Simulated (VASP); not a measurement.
# Li3Ga2: melt and quench

Wanted: a disordered model of Li3Ga2 and its electronic states. The start is a cell from a database of measured crystal structures.

Method: PBEsol; plane waves and PAW (Ga, Li), in VASP 6.6.1.

## 1. The structure

The structure is trigonal, space group R-3m (No. 166). Conventional cell: a = 4.367 Å, b = 4.367 Å, c = 13.896 Å, α = 90.00°, β = 90.00°, γ = 120.00°. Ga has 5 Li at 2.67 to 2.87 Å and 3 Ga at 2.67 Å nearest. Nearest to Li lie 6 Li at 2.71 Å and 2 Ga at 2.76 Å. Nearest to Li lie 4 Li at 2.64 to 2.71 Å and 4 Ga at 2.67 to 2.87 Å. Farther neighbours are not listed.

As a file:

```xyz
5
Lattice="2.1835 1.2606 4.6320 -2.1835 1.2606 4.6320 0.0000 -2.5213 4.6320" Properties=species:S:1:pos:R:3 pbc="T T T"
Ga    0.0000    0.0000    2.7611
Ga    0.0000    0.0000   11.1349
Li    0.0000    0.0000    0.0000
Li    0.0000    0.0000    8.2681
Li    0.0000    0.0000    5.6279
```

## 2. Relax the host

The later steps need the crystal at this functional's own lattice; a raised cutoff keeps the stress reliable while the cell changes.

File INCAR:

```
SYSTEM = Li3Ga2
PREC = Accurate
ENCUT = 350
EDIFF = 1E-06
NELM = 120
ISMEAR = 0
SIGMA = 0.1
LREAL = .FALSE.
ALGO = Normal
GGA = PS
NBANDS = 10
LORBIT = 11
LWAVE = .FALSE.
LCHARG = .FALSE.
KPAR = 4
IBRION = 2
NSW = 40
ISIF = 3
EDIFFG = -0.02
POTIM = 0.4
```

File POSCAR:

```
Li3Ga2
1.0
    2.1835000000      1.2606443128      4.6320000000
   -2.1835000000      1.2606443128      4.6320000000
    0.0000000000     -2.5212886256      4.6320000000
Ga Li
2 3
Direct
    0.1987000000      0.1987000000      0.1987000000
    0.8013000000      0.8013000000      0.8013000000
    0.0000000000      0.0000000000      0.0000000000
    0.5950000000      0.5950000000      0.5950000000
    0.4050000000      0.4050000000      0.4050000000
```

File KPOINTS:

```
Automatic mesh
0
Gamma
5 5 5
0 0 0
```

PAW data sets: Ga and Li (PBE family, release 64).

Run with:

```console
mpirun -np 4 vasp_std
```

Log:

```text
[banner, memory and clock lines left out]
running    4 mpi-ranks, on    1 nodes
 distrk:  each k-point on    1 cores,    4 groups
 distr:  one band on    1 cores,    1 groups

 POSCAR found type information on POSCAR GaLi
 POSCAR found :  2 types and       5 ions
|                                                                             |
|               ----> ADVICE to this user running VASP <----                  |
|                                                                             |
|     You enforced a specific xc type in the INCAR file but a different       |
|     [... a line on the potential file left out ...]
|     I HOPE YOU KNOW WHAT YOU ARE DOING!                                     |
|                                                                             |

 LDA part: xc-table for (Slater+PW92), standard interpolation
 POSCAR, INCAR and KPOINTS ok, starting setup
 FFT: planning ... GRIDC
 FFT: planning ... GRID_SOFT
 FFT: planning ... GRID
 WAVECAR not read
 entering main loop
       N       E                     dE             d eps       ncg     rms          rms(c)
DAV:   1     0.394169297505E+01    0.39417E+01   -0.24093E+03   404   0.447E+02
DAV:   2    -0.136563285451E+02   -0.17598E+02   -0.17030E+02   478   0.711E+01
DAV:   3    -0.142857185028E+02   -0.62939E+00   -0.62665E+00   512   0.140E+01
DAV:   4    -0.142894079545E+02   -0.36895E-02   -0.36885E-02   488   0.118E+00
DAV:   5    -0.142894334516E+02   -0.25497E-04   -0.25497E-04   452   0.920E-02    0.380E+00
DAV:   6    -0.142000188267E+02    0.89415E-01   -0.35170E-02   448   0.100E+00    0.216E+00
DAV:   7    -0.141499578721E+02    0.50061E-01   -0.47785E-02   440   0.129E+00    0.263E-01
DAV:   8    -0.141489927192E+02    0.96515E-03   -0.30489E-03   426   0.278E-01    0.777E-02
DAV:   9    -0.141489501653E+02    0.42554E-04   -0.13973E-04   482   0.776E-02    0.238E-02
DAV:  10    -0.141489404381E+02    0.97271E-05   -0.27664E-05   444   0.215E-02    0.527E-03
DAV:  11    -0.141489398885E+02    0.54964E-06   -0.13122E-06   296   0.738E-03
   1 F= -.14148940E+02 E0= -.14146822E+02  d E =-.141489E+02
 curvature:   0.00 expect dE= 0.000E+00 dE for cont linesearch  0.000E+00
 trial: gam= 0.00000 g(F)=  0.330E-02 g(S)=  0.949E-02 ort = 0.000E+00 (trialstep = 0.100E+01)
 search vector abs. value=  0.128E-01
 bond charge predicted
       N       E                     dE             d eps       ncg     rms          rms(c)
DAV:   1    -0.141602689372E+02   -0.11328E-01   -0.43540E-02   440   0.110E+00    0.143E-01
DAV:   2    -0.141594925686E+02    0.77637E-03   -0.16567E-03   414   0.233E-01    0.740E-02
DAV:   3    -0.141592171266E+02    0.27544E-03   -0.95093E-04   444   0.125E-01    0.190E-02
DAV:   4    -0.141592134657E+02    0.36609E-05   -0.34423E-05   424   0.337E-02    0.888E-03
DAV:   5    -0.141592127582E+02    0.70747E-06   -0.34118E-06   460   0.101E-02
   2 F= -.14159213E+02 E0= -.14156704E+02  d E =-.102729E-01
[...]
3 F= -.14165562E+02 E0= -.14162212E+02  d E =-.166220E-01
[...]
4 F= -.14165591E+02 E0= -.14162188E+02  d E =-.166513E-01
[...]
5 F= -.14167558E+02 E0= -.14163974E+02  d E =-.196726E-02
 ZBRENT: can't locate minimum, use default step
 trial-energy change:   -0.001967  1 .order   -0.001970   -0.002238   -0.001702
 step:   5.3222(harm=  5.5634)  dis= 0.02855  next Energy=   -14.170269 (dE=-0.468E-02)
 bond charge predicted
       N       E                     dE             d eps       ncg     rms          rms(c)
DAV:   1    -0.141705404120E+02   -0.29813E-02   -0.16276E-01   414   0.208E+00    0.160E-01
DAV:   2    -0.141704057564E+02    0.13466E-03   -0.79358E-03   420   0.507E-01    0.664E-02
DAV:   3    -0.141702181745E+02    0.18758E-03   -0.52739E-04   436   0.104E-01    0.213E-02
DAV:   4    -0.141702149265E+02    0.32480E-05   -0.32653E-05   436   0.363E-02    0.102E-02
DAV:   5    -0.141702123368E+02    0.25897E-05   -0.49539E-06   414   0.982E-03    0.178E-03
DAV:   6    -0.141702123819E+02   -0.45153E-07   -0.12910E-07   214   0.238E-03
   6 F= -.14170212E+02 E0= -.14166457E+02  d E =-.462120E-02
 curvature:  -3.13 expect dE=-0.233E-03 dE for cont linesearch -0.306E-05
 trial: gam= 0.08635 g(F)=  0.151E-04 g(S)=  0.594E-04 ort = 0.431E-04 (trialstep = 0.213E+01)
 search vector abs. value=  0.961E-04
 reached required accuracy - stopping structural energy minimisation
```

Wall time 9.6 s (4 MPI ranks of AMD EPYC 9R45, shared host); peak memory 0.67 GiB; 34 s of CPU time.

Lines that name or quote the potential files are left out of all logs, and their timing lines are given in words.

Parts of OUTCAR (step 2):

```text
ion  position               nearest neighbor table
   1  0.199  0.199  0.199-   4 2.67   4 2.67   4 2.67   2 2.67   2 2.67   2 2.67   3 2.76   5 2.87
                             5 3.08   5 3.08   5 3.08   3 3.14   3 3.14   3 3.14
   2  0.801  0.801  0.801-   5 2.67   5 2.67   5 2.67   1 2.67   1 2.67   1 2.67   3 2.76   4 2.87
                             4 3.08   4 3.08   4 3.08   3 3.14   3 3.14   3 3.14
   3  0.000  0.000  0.000-   4 2.71   4 2.71   5 2.71   5 2.71   4 2.71   5 2.71   2 2.76   1 2.76
                             1 3.14   2 3.14   1 3.14   2 3.14   1 3.14   2 3.14
   4  0.595  0.595  0.595-   5 2.64   1 2.67   1 2.67   1 2.67   3 2.71   3 2.71   3 2.71   2 2.87
                             2 3.08   2 3.08   2 3.08   5 3.21   5 3.21   5 3.21
   5  0.405  0.405  0.405-   4 2.64   2 2.67   2 2.67   2 2.67   3 2.71   3 2.71   3 2.71   1 2.87
                             1 3.08   1 3.08   1 3.08   4 3.21   4 3.21   4 3.21

  LATTYP: Found a trigonal (rhomboedric) cell.
 ALAT       =     5.2737387434
 COS(alpha) =     0.6571539380

 Subroutine GETGRP returns: Found 12 space group operations
 (whereof 12 operations were pure point group operations)

The static configuration has the point symmetry D_3d.

 Found     19 irreducible k-points:

   k-points           NKPTS =     19   k-points in BZ     NKDIM =     19   number of bands    NBANDS=     10

   dimension x,y,z NGX =    32 NGY =   32 NGZ =   32
   dimension x,y,z NGXF=    64 NGYF=   64 NGZF=   64

   ENCUT  =  350.0 eV  25.72 Ry    5.07 a.u.   8.04  8.04  8.04*2*pi/ulx,y,z

   NELECT =       9.0000    total number of electrons

 k-points in reciprocal lattice and weights: Automatic mesh
   0.00000000  0.00000000  0.00000000       0.008
   0.20000000  0.00000000  0.00000000       0.048
   0.40000000  0.00000000  0.00000000       0.048
   0.20000000  0.20000000  0.00000000       0.048
   0.40000000  0.20000000  0.00000000       0.096
  -0.40000000  0.20000000 -0.00000000       0.096
  -0.20000000  0.20000000  0.00000000       0.048
   0.40000000  0.40000000  0.00000000       0.048
  -0.40000000  0.40000000  0.00000000       0.048
[...]
0.40000000  0.40000000  0.40000000       0.016
  -0.40000000  0.40000000  0.40000000       0.048

 average (electrostatic) potential at core
       1 -14.6545       2 -14.6545       3 -28.0912       4 -27.8684       5 -27.8684

 E-fermi :   2.1282

 k-point     1 :       0.0000    0.0000    0.0000
  band No.  band energies     occupation
      1      -6.8288      2.00000
      2      -0.0243      2.00000
      3       1.3119      2.00000
      4       2.9650      0.00000
      5       2.9650      0.00000
      6       3.7641      0.00000
      7       4.7975      0.00000
      8       4.7975      0.00000
    ...

 k-point     2 :       0.2000    0.0000    0.0000
  band No.  band energies     occupation
      1      -6.4481      2.00000
      2      -0.7672      2.00000
      3       0.6862      2.00000
      4       1.9755      1.96927
      5       2.0725      1.56990
      6       3.9796      0.00000
      7       4.8630      0.00000
      8       5.0127      0.00000
      9       6.5785      0.00000
     10       7.1586      0.00000

 k-point     3 :       0.4000    0.0000    0.0000
  band No.  band energies     occupation
      1      -5.3717      2.00000
      2      -3.0341      2.00000
      3       0.2667      2.00000
      4       1.3597      2.00000
      5       3.1222      0.00000
      6       3.5504      0.00000
      7       3.7757      0.00000
      8       4.0052      0.00000
      9       6.4743      0.00000
    ...

  Total       -0.0620258     -0.0620258     -0.0012004      0.0000000     -0.0000000     -0.0000000
  in kB       -1.3404999     -1.3404999     -0.0259436      0.0000000     -0.0000000     -0.0000000
  external PRESSURE =      -0.9023144 kB  Pullay stress =       0.0000000 kB

  energy-cutoff  :      350.00
  volume of cell :       74.13
      direct lattice vectors                 reciprocal lattice vectors
     2.155025188  1.244204373  4.608088835     0.232015850  0.133954413  0.072336568
    -2.155025188  1.244204373  4.608088835    -0.232015850  0.133954413  0.072336568
    -0.000000000 -2.488408745  4.608088835     0.000000000 -0.267908826  0.072336568

 POSITION                                       TOTAL-FORCE (eV/Angst)
 -----------------------------------------------------------------------------------
     -0.00000      0.00000      2.79409        -0.000000     -0.000000      0.012771
     -0.00000      0.00000     11.03018         0.000000      0.000000     -0.012771
     -0.00000      0.00000      0.00000         0.000000     -0.000000     -0.000000
     -0.00000      0.00000      8.24859         0.000000      0.000000     -0.005725
     -0.00000      0.00000      5.57568        -0.000000      0.000000      0.005725
 -----------------------------------------------------------------------------------
    total drift:                               -0.000000      0.000000     -0.000000

  FREE ENERGIE OF THE ION-ELECTRON SYSTEM (eV)
  ---------------------------------------------------
  free  energy   TOTEN  =       -14.1702123819 eV

  energy  without entropy=      -14.1627017252  energy(sigma->0) =      -14.16645705

 reached required accuracy - stopping structural energy minimisation

 total charge
# of ion       s       p       d       tot
------------------------------------------
    1        1.135   1.162   0.048   2.345
    2        1.135   1.162   0.048   2.345
    3        0.100   0.168   0.000   0.268
    4        0.111   0.198   0.000   0.309
    5        0.111   0.198   0.000   0.309
--------------------------------------------------
tot          2.593   2.887   0.096   5.576

[... 3 further parts left out ...]
```

This run has no spin polarisation. Its electron count is odd, so without a moment it is a metal by construction. The k-mesh is coarse for a metal. The PAW data sets were made with PBE, which is usual practice but a small mismatch for other functionals. The data set Ga keeps the semicore shell frozen, which is cheaper and a little less accurate. The run keeps the 12 symmetry operations of its start, so it cannot find a distortion of lower symmetry.

The steps of the relaxation:

```csv
step,energy less that of the first step (eV),largest force (eV/Å),pressure (GPa),volume (Å³)
1,0.0000,0.1832,-1.21,76.50
2,-0.0103,0.1459,-0.70,75.48
3,-0.0166,0.1165,0.18,73.92
4,-0.0167,0.1153,0.24,73.81
5,-0.0186,0.0899,0.16,73.89
6,-0.0213,0.0128,-0.09,74.13
```

```
conventional cell, symmetrised  before   after  change
                         a (Å)   4.367   4.310  -1.3 %
                         b (Å)   4.367   4.310  -1.3 %
                         c (Å)  13.896  13.824  -0.5 %
              volume (Å³/atom)   15.30   14.83  -3.1 %
```

The atoms that moved most (Å, as changes of fractional coordinates times the final cell):

```
atom     dx     dy      dz  length
 Ga1  0.000  0.000   0.047   0.047
 Ga2  0.000  0.000  -0.047   0.047
 Li4  0.000  0.000   0.023   0.023
 Li5  0.000  0.000  -0.023   0.023
```

Final coordinates:

```xyz
5
Lattice="2.1550 1.2442 4.6081 -2.1550 1.2442 4.6081 0.0000 -2.4884 4.6081" Properties=species:S:1:pos:R:3 pbc="T T T"
Ga    0.0000    0.0000    2.7941
Ga    0.0000    0.0000   11.0302
Li    0.0000    0.0000    0.0000
Li    0.0000    0.0000    8.2486
Li    0.0000    0.0000    5.5757
```

Numbers from this step:

```yaml
electronic_cycles: 36
electrons: 9
free_energy_toten: -14.17 eV
energy_at_zero_smearing: -14.17 eV
fermi_energy: 2.128 eV
metallic: yes
```

The run ended after 6 ionic steps, 0.021 eV below its first step, once forces and stress met EDIFFG = -0.02.

(Part 1 of 9 ends here.)

[Lines on the potential files, build, host, timing and source positions are cut from VASP's logs without a mark.]

[Logs are printed without paths, hosts, clocks, repeated set-up lines and the standing remarks that a program may print on its own settings, such as how far it seeks lower states.]

[Hosts, paths, dates, database ids (printed as entryN), source tags and the programs' standing remarks are cut or masked in the printed files.]

[Runs that stopped without an error message from VASP are left out.]
